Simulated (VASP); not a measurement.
# TePb (Fm-3m) in VASP: a series of runs, part 2 of 2

VASP 6.6.1.

### Step 3. Dielectric tensor, r2SCAN (strain +2.0%)

The input, INCAR:

```
SYSTEM = TePb
  PREC = Accurate
  ENCUT = 520
  EDIFF = 1E-8
  ISMEAR = 0
  SIGMA = 0.01
  LREAL = .False.
  LASPH = .True.
  NELM = 100
  ALGO = Normal
  ISIF = 2
  LWAVE = .False.
  LCHARG = .False.
  METAGGA = R2SCAN
  LMIXTAU = .True.
  LCALCEPS = .True.
```

The input, KPOINTS:

```
regular mesh
0
Gamma
  6 6 6
  0 0 0
```

The input, POSCAR:

```
TePb
1.0
    0.0000000000      3.3331935858      3.3331935858
    3.3331935858      0.0000000000      3.3331935858
    3.3331935858      3.3331935858      0.0000000000
Pb Te
1 1
Direct
    0.0000000000      0.0000000000      0.0000000000
    0.5000000000      0.5000000000      0.5000000000
```

Potentials or basis: VASP PAW PBE potentials, release 64 (Pb_d, Te).

Run with:

```bash
$ cat potpaw_PBE.64/Pb_d/POTCAR potpaw_PBE.64/Te/POTCAR > POTCAR
$ mpirun -np 1 vasp_std > vasp.out
```

OUTCAR:

```text
SYSTEM = TePb
   PREC = Accurate
   ENCUT = 520
   EDIFF = 1E-8
   ISMEAR = 0
   LREAL = .False.
   LASPH = .True.
   NELM = 100
   ISIF = 2
   METAGGA = R2SCAN

 ion  position               nearest neighbor table
   1  0.000  0.000  0.000-   2 3.33   2 3.33   2 3.33   2 3.33   2 3.33   2 3.33
   2  0.500  0.500  0.500-   1 3.33   1 3.33   1 3.33   1 3.33   1 3.33   1 3.33

  LATTYP: Found a face centered cubic cell.
 ALAT       =     6.6663871716

  Lattice vectors:

 A1 = (   0.0000000000,   3.3331935858,   3.3331935858)
 A2 = (   3.3331935858,   0.0000000000,   3.3331935858)
 A3 = (   3.3331935858,   3.3331935858,   0.0000000000)

Analysis of symmetry for initial positions (statically):
=====================================================================
 Subroutine PRICEL returns:
 Original cell was already a primitive cell.

 Routine SETGRP: Setting up the symmetry group for a
 face centered cubic supercell.

 Subroutine GETGRP returns: Found 48 space group operations
 (whereof 48 operations were pure point group operations)
 out of a pool of 48 trial point group operations.

The static configuration has the point symmetry O_h .

Analysis of symmetry for dynamics (positions and initial velocities):
=====================================================================
 Subroutine PRICEL returns:
 Original cell was already a primitive cell.

 Routine SETGRP: Setting up the symmetry group for a
 face centered cubic supercell.

 Subroutine GETGRP returns: Found 48 space group operations
 (whereof 48 operations were pure point group operations)
 out of a pool of 48 trial point group operations.

The dynamic configuration has the point symmetry O_h .
[... 546 lines left out ...]
      6      -6.6672      2.00000
      7      -2.9720      2.00000
      8       2.6994      2.00000
      9       2.7628      2.00000
     10       3.3701      2.00000
     11   10000.0000      0.00000
     12   10000.0000      0.00000
     13   10000.0000      0.00000
     14   10000.0000      0.00000

 [... further k-points ...]

------------------------ aborting loop because EDIFF is reached ----------------------------------------

            Ionic dipole moment: p[ion]=(   -19.99916   -19.99916   -19.99916 ) |e| Angst

 Total electronic dipole moment: p[elc]=(     0.00044     0.00044     0.07940 ) |e| Angst

 MACROSCOPIC STATIC DIELECTRIC TENSOR (including local field effects)
 ------------------------------------------------------
          20.397822    -0.000000     0.000000
          -0.000000    20.397822    -0.000000
           0.000000    -0.000000    20.397822
 ------------------------------------------------------

 PIEZOELECTRIC TENSOR (including local field effects) (e Angst)
          XX          YY          ZZ          XY          YZ          ZX
  --------------------------------------------------------------------------------
  x     0.00000     0.00000     0.00000     0.00000     0.00000     0.00000
  y     0.00000     0.00000     0.00000     0.00000     0.00000     0.00000
  z     0.00000     0.00000     0.00000     0.00000     0.00000     0.00000

 PIEZOELECTRIC TENSOR (including local field effects) (C/m^2)
          XX          YY          ZZ          XY          YZ          ZX
  --------------------------------------------------------------------------------
  x     0.00000     0.00000     0.00000     0.00000     0.00000     0.00000
  y     0.00000     0.00000     0.00000     0.00000     0.00000     0.00000
  z     0.00000     0.00000     0.00000     0.00000     0.00000     0.00000

 BORN EFFECTIVE CHARGES (including local field effects) (in |e|, cummulative output)
 ---------------------------------------------------------------------------------
 ion    1
    1     5.60133    -0.00000    -0.00000
    2     0.00000     5.60133     0.00000
    3    -0.00000     0.00000     5.60133
 ion    2
    1    -5.60133     0.00000     0.00000
    2    -0.00000    -5.60133    -0.00000
    3     0.00000    -0.00000    -5.60133

  FORCE on cell =-STRESS in cart. coord.  units (eV):
  Direction    XX          YY          ZZ          XY          YZ          ZX
  --------------------------------------------------------------------------------------
  -------------------------------------------------------------------------------------
  Total       -1.0248198     -1.0248198     -1.0248198     -0.0000000     -0.0000000      0.0000000
  in kB      -22.1690184    -22.1690184    -22.1690184     -0.0000000     -0.0000000      0.0000000
  external PRESSURE =     -22.1690184 kB  Pullay stress =       0.0000000 kB

 VOLUME and BASIS-vectors are now :
 -----------------------------------------------------------------------------
  energy-cutoff  :      520.00
  volume of cell :       74.06
      direct lattice vectors                 reciprocal lattice vectors
     0.000000000  3.333193586  3.333193586    -0.150006289  0.150006289  0.150006289
     3.333193586  0.000000000  3.333193586     0.150006289 -0.150006289  0.150006289
     3.333193586  3.333193586  0.000000000     0.150006289  0.150006289 -0.150006289

 POSITION                                       TOTAL-FORCE (eV/Angst)
 -----------------------------------------------------------------------------------
      0.00000      0.00000      0.00000         0.000000     -0.000000      0.000000
      3.33319      3.33319      3.33319        -0.000000      0.000000     -0.000000
 -----------------------------------------------------------------------------------
    total drift:                                0.000000      0.000000      0.000000

  FREE ENERGIE OF THE ION-ELECTRON SYSTEM (eV)
  ---------------------------------------------------
  free  energy   TOTEN  =       -82.6764494394 eV

  energy  without entropy=      -82.6764494394  energy(sigma->0) =      -82.67644944
```

OSZICAR:

```text
N       E                     dE             d eps       ncg     rms          rms(c)
DAV:   1     0.759897758323E+02    0.75990E+02   -0.93598E+03   448   0.137E+03
DAV:   2    -0.753563725215E+02   -0.15135E+03   -0.14857E+03   460   0.340E+02
[... 13 lines left out ...]
DMP:  15    -0.826764493443E+02   -0.61353E-07   -0.44763E-07   952   0.493E-07   0.120E-06
DMP:  16    -0.826764493816E+02   -0.37316E-07   -0.28627E-07   952   0.315E-07   0.772E-07
DMP:  17    -0.826764494058E+02   -0.24230E-07   -0.18610E-07   952   0.198E-07   0.515E-07
DMP:  18    -0.826764494219E+02   -0.16043E-07   -0.12208E-07   952   0.126E-07   0.344E-07
DMP:  19    -0.826764494324E+02   -0.10503E-07   -0.80369E-08   952   0.809E-08   0.231E-07
DMP:  20    -0.826764494394E+02   -0.70179E-08   -0.53108E-08   952   0.525E-08   0.155E-07
   1 F= -.82676449E+02 E0= -.82676449E+02  d E =-.209209E-17
```

Wall time 58 min (1 thread of Intel Xeon Platinum 8559C (Emerald Rapids), shared host); peak memory 0.47 GiB.

Results:

| Item | Value |
| --- | --- |
| Band gap on the k mesh | 1.20 eV |
| Electronic dielectric tensor (diagonal) | 20.40 |
| Born charges (mean of the diagonal) | Pb +5.60; Te -5.60 e |

Levels at points of the mesh, in eV from the valence-band top:
```csv
k point,band 6,band 7,band 8,band 9,band 10,band 11,band 12,band 13,band 14
"(0.00, 0.00, 0.00)",-11.73,-5.86,-1.11,-1.11,-1.11,4.25,4.25,4.25,6.41
"(0.50, 0.00, 0.00)",-10.46,-8.41,-0.70,-0.70,0.00,1.20,1.66,1.66,8.83
"(0.50, 0.50, 0.00)",-10.28,-7.35,-3.94,-2.41,-2.41,3.99,5.49,5.49,6.63
```

Electronic dielectric tensor:
```
20.40  0.00  0.00
 0.00 20.40  0.00
 0.00  0.00 20.40
```

Born effective charge tensors (e):
atom 1, Pb
```
5.60 0.00 0.00
0.00 5.60 0.00
0.00 0.00 5.60
```
atom 2, Te
```
-5.60  0.00  0.00
 0.00 -5.60  0.00
 0.00  0.00 -5.60
```

Dipole moments of the cell (e·Å, modulo the quantum; the electronic one includes what the last applied field induces): ionic -19.999, -19.999, -19.999; electronic 0.000, 0.000, 0.079

Caveat: the cell differs from its parent crystal (strain +2.0%); the structure was generated, so it needn't be the stable form of TePb; the PAW data sets were made with another functional, which shifts forces and pressure a little; spin-orbit coupling is left out, which moves the levels of the heavy elements. A k mesh can miss the band edges.

### Step 4. Dielectric tensor, r2SCAN (strain +3.0%)

The input, INCAR:

```
SYSTEM = TePb
PREC     = Accurate       ! precision mode
ENCUT    = 520            ! plane-wave cutoff, eV
EDIFF    = 1E-8           ! SCF threshold, eV
ISMEAR   = 0              ! smearing method
SIGMA    = 0.01           ! smearing width, eV
LREAL    = .False.        ! projectors in reciprocal space
LASPH    = .True.         ! aspherical terms in the spheres
NELM     = 60             ! most SCF steps
ALGO     = Normal         ! electronic algorithm
ISIF     = 2              ! what is computed and relaxed
LWAVE    = .False.        ! write WAVECAR
LCHARG   = .False.        ! write CHGCAR
METAGGA  = R2SCAN         ! meta-GGA
LMIXTAU  = .True.       
LCALCEPS = .True.
```

KPOINTS is that of step 3.

The input, POSCAR:

```
TePb
1.0
    0.0000000000      3.3658719543      3.3658719543
    3.3658719543      0.0000000000      3.3658719543
    3.3658719543      3.3658719543      0.0000000000
Pb Te
1 1
Direct
    0.0000000000      0.0000000000      0.0000000000
    0.5000000000      0.5000000000      0.5000000000
```

Potentials or basis: VASP PAW PBE potentials, release 64 (Pb_d, Te).

Run with:

```bash
$ cat potpaw_PBE.64/Pb_d/POTCAR potpaw_PBE.64/Te/POTCAR > POTCAR
$ mpirun -np 1 vasp_std > vasp.out
```

OUTCAR:

```text
SYSTEM = TePb
   PREC = Accurate
   ENCUT = 520
   EDIFF = 1E-8
   ISMEAR = 0
   LREAL = .False.
   LASPH = .True.
   NELM = 60
   ISIF = 2
   METAGGA = R2SCAN

 ion  position               nearest neighbor table
   1  0.000  0.000  0.000-   2 3.37   2 3.37   2 3.37   2 3.37   2 3.37   2 3.37
   2  0.500  0.500  0.500-   1 3.37   1 3.37   1 3.37   1 3.37   1 3.37   1 3.37

  LATTYP: Found a face centered cubic cell.
 ALAT       =     6.7317439086

  Lattice vectors:

 A1 = (   0.0000000000,   3.3658719543,   3.3658719543)
 A2 = (   3.3658719543,   0.0000000000,   3.3658719543)
 A3 = (   3.3658719543,   3.3658719543,   0.0000000000)

Analysis of symmetry for initial positions (statically):
=====================================================================
 Subroutine PRICEL returns:
 Original cell was already a primitive cell.

 Routine SETGRP: Setting up the symmetry group for a
 face centered cubic supercell.

 Subroutine GETGRP returns: Found 48 space group operations
 (whereof 48 operations were pure point group operations)
 out of a pool of 48 trial point group operations.

The static configuration has the point symmetry O_h .

Analysis of symmetry for dynamics (positions and initial velocities):
=====================================================================
 Subroutine PRICEL returns:
 Original cell was already a primitive cell.

 Routine SETGRP: Setting up the symmetry group for a
 face centered cubic supercell.

 Subroutine GETGRP returns: Found 48 space group operations
 (whereof 48 operations were pure point group operations)
 out of a pool of 48 trial point group operations.

The dynamic configuration has the point symmetry O_h .

 Subroutine INISYM returns: Found 48 space group operations
 (whereof 48 operations are pure point group operations),
 and found     1 'primitive' translations

----------------------------------------------------------------------------------------

                                     Primitive cell

  volume of cell :      76.2646

  direct lattice vectors                    reciprocal lattice vectors
     0.000000000  3.365871954  3.365871954    -0.148549917  0.148549917  0.148549917
     3.365871954  0.000000000  3.365871954     0.148549917 -0.148549917  0.148549917
     3.365871954  3.365871954  0.000000000     0.148549917  0.148549917 -0.148549917

  length of vectors
     4.760061767  4.760061767  4.760061767     0.257296004  0.257296004  0.257296004

  position of ions in fractional coordinates (direct lattice)
     0.000000000  0.000000000  0.000000000
     0.500000000  0.500000000  0.500000000

  ion indices of the primitive-cell ions
   primitive index   ion index
                 1           1
                 2           2

----------------------------------------------------------------------------------------

 KPOINTS: regular mesh

Automatic generation of k-mesh.
 Grid dimensions read from file:
 generate k-points for:    6    6    6

 Generating k-lattice:

[... 76 lines left out ...]
   LORBIT       =      0    0 simple, 1 ext, 2 COOP (PROOUT), +10 PAW based schemes
   METAGGA = R2SCAN    functional components
   LHFCALC =     F    Hartree Fock is set to
   AEXX    =    0.0000 exact exchange contribution
   IVDW    =     0    specifies the selected vdW correction
   LEPSILON=     F    determine dielectric tensor
   LRPA    =     F    only Hartree local field effects (RPA)
   LRPA       =     F
 non-spin polarized calculation
 Gauss-broadening in eV      SIGMA  =   0.01
  energy-cutoff  :      520.00
  volume of cell :       76.26
 maximum number of plane-waves:      2085
   NGX = 17   NGY = 17   NGZ = 17

 Total electronic dipole moment: p[elc]=(    -0.00000    -0.00000    -0.00000 ) |e| Angst

 Total electronic dipole moment: p[elc]=(     0.00000    -0.00000     0.00000 ) |e| Angst

 number of electron      20.0000001 magnetization

 Free energy of the ion-electron system (eV)
  ---------------------------------------------------
  ext. energy  EPLUGINS =         0.00000000
  ---------------------------------------------------
  free energy    TOTEN  =       -82.64035670 eV

  energy without entropy =      -82.64035670  energy(sigma->0) =      -82.64035670

 E-fermi :   4.0404     XC(G=0):  -9.2372

 val. band max:        3.9843352074   @ k =   0.0000   0.0000   0.5000
 cond. band min:   10000.0000000000   @ k =   0.0000   0.0000   0.0000
 fundamental gap:   9996.0156647926
 Fermi energy:         4.0403688581

 k-point     1 :       0.0000    0.0000    0.0000
  band No.  band energies     occupation
      1     -13.2217      2.00000
      2     -13.2216      2.00000
      3     -13.2192      2.00000
      4     -13.2191      2.00000
      5     -13.2191      2.00000
      6      -7.5291      2.00000
      7      -1.9533      2.00000
      8       2.9790      2.00000
      9       2.9790      2.00000
     10       2.9790      2.00000
     11   10000.0000      0.00000
     12   10000.0000      0.00000
     13   10000.0000      0.00000
     14   10000.0000      0.00000
[... 377 lines left out ...]
      1     -13.2345      2.00000
      2     -13.2220      2.00000
      3     -13.2198      2.00000
      4     -13.2121      2.00000
      5     -13.2103      2.00000
      6      -6.8261      2.00000
      7      -3.2741      2.00000
      8       2.4867      2.00000
      9       2.5399      2.00000
     10       3.1103      2.00000
     11   10000.0000      0.00000
     12   10000.0000      0.00000
     13   10000.0000      0.00000
     14   10000.0000      0.00000

 [... further k-points ...]

------------------------ aborting loop because EDIFF is reached ----------------------------------------

            Ionic dipole moment: p[ion]=(   -20.19523   -20.19523   -20.19523 ) |e| Angst

 Total electronic dipole moment: p[elc]=(     0.00038     0.00038     0.07920 ) |e| Angst

 MACROSCOPIC STATIC DIELECTRIC TENSOR (including local field effects)
 ------------------------------------------------------
          19.792599    -0.000000     0.000000
           0.000000    19.792599     0.000000
          -0.000000    -0.000000    19.792599
 ------------------------------------------------------

 PIEZOELECTRIC TENSOR (including local field effects) (e Angst)
          XX          YY          ZZ          XY          YZ          ZX
  --------------------------------------------------------------------------------
  x     0.00000     0.00000     0.00000     0.00000     0.00000     0.00000
  y     0.00000     0.00000     0.00000     0.00000     0.00000     0.00000
  z     0.00000     0.00000     0.00000     0.00000     0.00000     0.00000

 PIEZOELECTRIC TENSOR (including local field effects) (C/m^2)
          XX          YY          ZZ          XY          YZ          ZX
  --------------------------------------------------------------------------------
  x     0.00000     0.00000     0.00000     0.00000     0.00000     0.00000
  y     0.00000     0.00000     0.00000     0.00000     0.00000     0.00000
  z     0.00000     0.00000     0.00000     0.00000     0.00000     0.00000

 BORN EFFECTIVE CHARGES (including local field effects) (in |e|, cummulative output)
 ---------------------------------------------------------------------------------
 ion    1
    1     5.59169    -0.00000     0.00000
    2     0.00000     5.59169    -0.00000
    3    -0.00000     0.00000     5.59169
 ion    2
    1    -5.59169     0.00000    -0.00000
    2     0.00000    -5.59169     0.00000
    3     0.00000    -0.00000    -5.59169

  FORCE on cell =-STRESS in cart. coord.  units (eV):
  Direction    XX          YY          ZZ          XY          YZ          ZX
  --------------------------------------------------------------------------------------
  -------------------------------------------------------------------------------------
  Total       -1.4713186     -1.4713186     -1.4713186      0.0000000      0.0000000      0.0000000
  in kB      -30.9096815    -30.9096815    -30.9096815      0.0000000      0.0000000      0.0000000
  external PRESSURE =     -30.9096815 kB  Pullay stress =       0.0000000 kB

 VOLUME and BASIS-vectors are now :
 -----------------------------------------------------------------------------
  energy-cutoff  :      520.00
  volume of cell :       76.26
      direct lattice vectors                 reciprocal lattice vectors
     0.000000000  3.365871954  3.365871954    -0.148549917  0.148549917  0.148549917
     3.365871954  0.000000000  3.365871954     0.148549917 -0.148549917  0.148549917
     3.365871954  3.365871954  0.000000000     0.148549917  0.148549917 -0.148549917

 POSITION                                       TOTAL-FORCE (eV/Angst)
 -----------------------------------------------------------------------------------
      0.00000      0.00000      0.00000         0.000000     -0.000000      0.000000
      3.36587      3.36587      3.36587        -0.000000      0.000000     -0.000000
 -----------------------------------------------------------------------------------
    total drift:                                0.000000      0.000000      0.000000

  FREE ENERGIE OF THE ION-ELECTRON SYSTEM (eV)
  ---------------------------------------------------
  free  energy   TOTEN  =       -82.6403567048 eV

  energy  without entropy=      -82.6403567048  energy(sigma->0) =      -82.64035670
```

Run time: 41 min. Hardware: 1 thread of Intel Xeon Platinum 8559C (Emerald Rapids), shared host; peak memory 0.46 GiB.

Results:

| Quantity | Value |
| --- | --- |
| Band gap on the k mesh | 1.24 eV |
| Electronic dielectric tensor (diagonal) | 19.79 |
| Born charges (mean of the diagonal) | Pb +5.59; Te -5.59 e |

Electronic dielectric tensor:
```
19.79  0.00  0.00
 0.00 19.79  0.00
 0.00  0.00 19.79
```

Born effective charge tensors (e):
atom 1, Pb
```
5.59 0.00 0.00
0.00 5.59 0.00
0.00 0.00 5.59
```
atom 2, Te
```
-5.59  0.00  0.00
 0.00 -5.59  0.00
 0.00  0.00 -5.59
```

Dipole moments of the cell (e·Å, modulo the quantum; the electronic one includes what the last applied field induces): ionic -20.195, -20.195, -20.195; electronic 0.000, 0.000, 0.079

Caveat: the cell differs from its parent crystal (strain +3.0%); the structure was generated, so it needn't be the stable form of TePb; the PAW data sets were made with another functional, which shifts forces and pressure a little; spin-orbit coupling is left out, which moves the levels of the heavy elements.

### Step 5. Summary

```csv
cell,gap on the mesh (eV)
"a = 4.668 Å, angles 60.0°, 2 atoms",1.15
"a = 4.714 Å, angles 60.0°, 2 atoms",1.20
"a = 4.760 Å, angles 60.0°, 2 atoms",1.24
```

Alike in all rows: task dielectric tensor; level r2SCAN; potentials or basis VASP PAW PBE potentials, release 64 (Pb_d, Te); no spin polarisation; k mesh 6 × 6 × 6; cutoff (eV) 520; smearing gaussian 0.01 eV.

Caveats: the structure was generated, so it needn't be the stable form of TePb; the PAW data sets were made with another functional, which shifts forces and pressure a little; spin-orbit coupling is left out, which moves the levels of the heavy elements.

Absolute energies hang on the potentials; compare differences alone.

Where the log of VASP gives a gap of about 10000 eV, its empty bands hold a placeholder energy. The results here don't use that gap.

A closer look at the VASP input:

The output of some of the VASP runs behind these results holds a warning:

```
One or more components of EFIELD_PEAD are too large for comfort. In
all probability, you are too near to the onset of Zener tunneling.
Possible SOLUTIONS:
) Choose a smaller electric field.
) Use a less dense grid of k-points.
```

The finite field is too strong for this gap and k mesh. Near the onset of Zener tunnelling the polarised state is no longer stable, and the response needn't be linear. A weaker field also needs a tight EDIFF, as the signal shrinks with it.

Each run in the table below was done again with the change shown and all else as before. The warning no longer appears. No other runs are compared here.

| run | change | quantity | first run | second run |
| --- | --- | --- | --- | --- |
| TePb, r2SCAN, 6×6×6 mesh, input cell of 37.03 Å³ per atom | EFIELD_PEAD default → 0.002 0.002 0.002 | largest Born charge in size, mean of the diagonal (e) | 5.60 | 5.64 |
| TePb, r2SCAN, 6×6×6 mesh, input cell of 38.13 Å³ per atom | EFIELD_PEAD default → 0.002 0.002 0.002 | largest Born charge in size, mean of the diagonal (e) | 5.59 | 5.62 |

The weaker fields' signals are nearer the noise of the electronic convergence, so the differences are a guide to the uncertainty rather than corrections.

All runs used VASP 6.6.1, the later ones in a build with local bug fixes that don't change this comparison. The second runs took 16 min to 19 min each on one core of an Intel Xeon, on a shared host.
